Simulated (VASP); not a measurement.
Wanted: the native input for a VASP 6.6.1 run.

* Task: relaxation of the atoms
* Functional: PBE
* Potentials or basis: VASP PAW PBE potentials, release 64 (Fe, Ge_d)
* Cutoff: 450 eV
* k mesh: 5 × 5 × 5
* Occupations: methfessel-paxton, width 0.1 eV
* Spin: collinear spin, ferromagnetic start
* Starting moments: [4.0, 0.0, 0.0, 0.0, 0.0, 0.0, 0.0, 0.0] μB
* Monkhorst-Pack mesh: no

The structure of FeGe7 (a cell with a defect) lies in POSCAR:

```
FeGe7
1.0
    0.0000000000      0.0000000000     -5.7610020000
    0.0000000000     -5.7610020000      0.0000000000
   -5.7610020000      0.0000000000      0.0000000000
Fe Ge
1 7
Direct
    0.5000000000      0.5000000000      0.0000000000
    0.5000000000      0.0000000000      0.5000000000
    0.0000000000      0.5000000000      0.5000000000
    0.0000000000      0.0000000000      0.0000000000
    0.2500000000      0.2500000000      0.7500000000
    0.2500000000      0.7500000000      0.2500000000
    0.7500000000      0.2500000000      0.2500000000
    0.7500000000      0.7500000000      0.7500000000
```

The input as run:

INCAR

```
ALGO = Normal
AMIX = 0.2
AMIX_MAG = 0.8
BMIX = 1E-4
BMIX_MAG = 1E-4
EDIFF = 1E-6
EDIFFG = -0.025
ENCUT = 450
GGA = PE
IBRION = 2
ICORELEVEL = 1
ISIF = 2
ISMEAR = 1
ISPIN = 2
ISYM = 0
KPAR = 2
LASPH = True
LCHARG = False
LMAXMIX = 4
LORBIT = 11
LREAL = Auto
LWAVE = False
MAGMOM = 4 0 0 0 0 0 0 0
NELM = 150
NSW = 70
PREC = Normal
SIGMA = 0.1
```

KPOINTS

```
k-points
0
Gamma
  5 5 5
```

Potentials or basis: VASP PAW PBE potentials, release 64 (Fe, Ge_d).

Command:

```bash
$ cat potpaw_PBE.64/Fe/POTCAR potpaw_PBE.64/Ge_d/POTCAR > POTCAR
$ mpirun -np 2 vasp_std > vasp.out
```

It gave:

* Energy gained by relaxing: 14.4 meV/atom
* Ionic steps: 3
* Pressure after relaxing: -2.4 GPa
* Largest force after relaxing: 0.004 eV/Å
* Band gap on the k mesh: none (metal or under the smearing width)
* Net moment: 2.13 μB per cell
* Site moments: Fe +2.28; Ge +0.01, -0.06 μB
* Valence electrons inside the program's atomic spheres: Fe 7.04; Ge 12.31, 12.34

It took 10 min on 2 MPI ranks on Intel(R) Xeon(R) 6975P-C (Granite Rapids), with other jobs on the host, peak memory 0.72 GiB a rank.

Refining the calculation:

There is a warning in the output of the VASP run above:

```
You have a (more or less) 'small supercell' and for smaller cells
it is recommended to use the reciprocal-space projection scheme!
The real-space optimization is not efficient for small cells and it
is also less accurate ...
Therefore, set LREAL=.FALSE. in the INCAR file.
```

LREAL = Auto evaluates the projectors on a real-space grid. That approximation is meant to save time in large cells, and LREAL = .FALSE. avoids its error.

The run was repeated with this line in the INCAR, all else as before:

```
LREAL = .FALSE.
```

The warning no longer appears.

|  | first run | second run |
| --- | --- | --- |
| pressure (GPa) | -2.37 | -2.38 |
| size of the cell's net moment (μB) | 2.13 | 2.13 |

Here the values hardly move, which could only be known by checking.

Both runs used VASP 6.6.1, the later one in a build with local bug fixes. The second took 26 min on one core of an Intel Xeon Platinum 8375C, on a shared host.
